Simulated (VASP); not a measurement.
A run of VASP 6.6.1 is set up as follows.

The input INCAR:

```
  PREC = Accurate
  ENCUT = 520
  EDIFF = 1E-8
  ISMEAR = 0
  SIGMA = 0.01
  LREAL = False
  LASPH = True
  NELM = 80
  ALGO = Normal
  ISIF = 2
  LWAVE = False
  LCHARG = False
  METAGGA = R2SCAN
  LMIXTAU = True
  LCALCEPS = True
```

Contents of KPOINTS:

```
Automatic mesh
0
Gamma
  8 8 8
```

Contents of POSCAR:

```
TiO2
1.0
    0.0000000000      2.3968295068      2.3968295068
    2.3968295068      0.0000000000      2.3968295068
    2.3968295068      2.3968295068      0.0000000000
Ti O
1 2
Direct
    0.0000000000      0.0000000000      0.0000000000
    0.7500000000      0.7500000000      0.7500000000
    0.2500000000      0.2500000000      0.2500000000
```

Potentials or basis: VASP PAW PBE potentials, release 64 (Ti_sv, O).

Command:

```console
$ cat potpaw_PBE.64/Ti_sv/POTCAR potpaw_PBE.64/O/POTCAR > POTCAR
$ mpirun -np 1 vasp_std > vasp.out
```

**Question.** Predict the electronic dielectric tensor (diagonal).

**Answer.** 8.68.

**Question.** Predict the Born charges (mean of the diagonal).

**Answer.** Ti +6.35; O -3.17 e.

**Question.** Predict the band gap on the k mesh.

**Answer.** 1.55 eV (least direct gap 2.24 eV).

Dipole moments of the cell (e·Å, modulo the quantum; the electronic one includes what the last applied field induces): ionic 0.000, 0.000, 0.000; electronic 0.000, 0.000, 0.012

 A k mesh can miss the band edges.

Time and hardware: the VASP run behind this (3 atoms in its input) took 47 min (wall time) on one MPI rank of Intel Xeon 6975P-C (Granite Rapids). The host was shared with other jobs.

Checking the settings:

The output of the VASP run above holds a warning:

```
One or more components of EFIELD_PEAD are too large for comfort. In
all probability, you are too near to the onset of Zener tunneling.
Possible SOLUTIONS:
) Choose a smaller electric field.
) Use a less dense grid of k-points.
```

The finite field is too strong for this gap and k mesh. Near the onset of Zener tunnelling the polarised state is no longer stable, and the response needn't be linear. A weaker field also needs a tight EDIFF, as the signal shrinks with it.

So the calculation was run again with this line in the INCAR, and nothing else changed:

```
EFIELD_PEAD = 0.002 0.002 0.002
```

The warning no longer appears.

|  | first run | second run |
| --- | --- | --- |
| electronic dielectric constant, mean of the diagonal | 8.68 | 8.37 |
| largest Born charge in size, mean of the diagonal (e) | 6.35 | 6.12 |

With the change the largest Born charge falls by 0.23 e and the dielectric constant falls by 0.31 (3.6 %). The weaker field's signal is nearer the noise of the electronic convergence, so the difference is a guide to the uncertainty rather than a correction.

Both runs used VASP 6.6.1, the later one in a build with local bug fixes that don't change this comparison. The second took 51 min on one core of an Intel Xeon Platinum 8375C, on a shared host.
